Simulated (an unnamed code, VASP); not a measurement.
## Two plane-wave programs on Sc3C

File INCAR:

```
PREC = Accurate
ENCUT = 600
EDIFF = 1E-6
ISMEAR = 0
SIGMA = 0.1
LREAL = False
LASPH = True
NELM = 60
ALGO = Normal
ISIF = 3
LWAVE = False
LCHARG = False
GGA = PE
IBRION = 2
NSW = 100
EDIFFG = -0.01
```

The input KPOINTS:

```
Automatic mesh
0
Gamma
  12 12 12
```

The input POSCAR:

```
Sc3C
1.0
    4.0001878070      0.0000000000      0.0000000000
    0.0000000000      4.0001878070      0.0000000000
    0.0000000000      0.0000000000      4.0001878070
Sc C
3 1
Direct
    0.0000000000      0.5000000000      0.5000000000
    0.5000000000      0.0000000000      0.5000000000
    0.5000000000      0.5000000000      0.0000000000
    0.0000000000      0.0000000000      0.0000000000
```

Input for the unnamed code:

```yaml
crystal:
  lattice:
    - [4.000187807, 0.0, 0.0]
    - [0.0, 4.000187807, 0.0]
    - [0.0, 0.0, 4.000187807]
  atoms:
    - { symbol: Sc, position: [0.0, 0.5, 0.5] }
    - { symbol: Sc, position: [0.5, 0.0, 0.5] }
    - { symbol: Sc, position: [0.5, 0.5, 0.0] }
    - { symbol: C, position: [0.0, 0.0, 0.0] }
basis:
  ecutwfc: 420
kpoints:
  mp_grid: { grid: [12, 12, 12] }
hamiltonian:
  xc: pbe
scf:
  occupations: { method: gaussian, width: 0.1 }
output:
  forces: true
  stress: true
  eigenvalues: true
  write_density: true
  write_potential: true
  elf: true
  volumetric_format: npy
relax:
  adjacent_minimum: "off"
  f_tol: 0.01
  max_steps: 80
  cell: { stress_tol: 0.05 }
```

Alike in both runs: task relaxation of cell and atoms; functional PBE; k mesh 12 × 12 × 12; occupations gaussian, width 0.1 eV; no spin polarisation.

```csv
,VASP,unnamed code
version,VASP 6.6.1,unnamed code
potentials or method,"VASP PAW PBE potentials, release 64 (Sc_sv, C), cutoff 600 eV","scalar-relativistic, plane waves, PAW"
valence electrons in the cell,37,37
```

VASP gave:

- gap on the k mesh at the Fermi level, each at its own relaxed structure (eV): none
- relaxed volume (Å³/atom): 16.24
- relaxed length of the cell vector where the two differ most in proportion (Å): 4.020

Task: Estimate the unnamed code's values.

Result: gap on the k mesh at the Fermi level, each at its own relaxed structure (eV): none; relaxed volume (Å³/atom): 16.17; relaxed length of the cell vector where the two differ most in proportion (Å): 4.014.

A gap of «none» marks a metal or a gap that the smearing closes.

Noted on VASP's run: too few bands were computed for a metal, which may touch its energy and stress.

Time and hardware:

- unnamed code: 31 s of wall time on 1 thread of an Arm Neoverse V2, started by `dft run input.yaml --threads 1 --pin off --max-ram 2560MiB --backend cpu --events-out ev --progress --plain --runs-dir out`.

Each time is that of a single run on a host shared with other jobs, which can slow it. The unnamed code's time covers its whole relaxation, of 4 steps. The unnamed code was a development build.

Checking the settings:

The output of the VASP run above holds a warning:

```
Your highest band is occupied at some k-points! Unless you are
performing a calculation for an insulator or semiconductor, without
unoccupied bands, you have included TOO FEW BANDS!! Please increase
the parameter NBANDS in file INCAR to ensure that the highest band
is unoccupied at all k-points. It is always recommended to include
a few unoccupied bands to accelerate the convergence of
molecular-dynamics runs (even for insulators or semiconductors),
since the presence of unoccupied bands improves wavefunction
prediction and helps to suppress 'band-crossings'.
```

With 22 bands the highest one wasn't always empty. A run without an empty band can't tell whether further states should be occupied, and if they should, its results are off.

The run was repeated with this line in the INCAR, all else as before:

```
NBANDS = 31
```

The warning no longer appears.

|  | first run | second run |
| --- | --- | --- |
| relaxed volume per atom (Å³) | 16.24 | 16.22 |
| relaxed length of the first cell vector (Å) | 4.020 | 4.018 |

Here the values hardly move, which could only be known by checking.

Both runs used VASP 6.6.1, the later one in a build with local bug fixes.
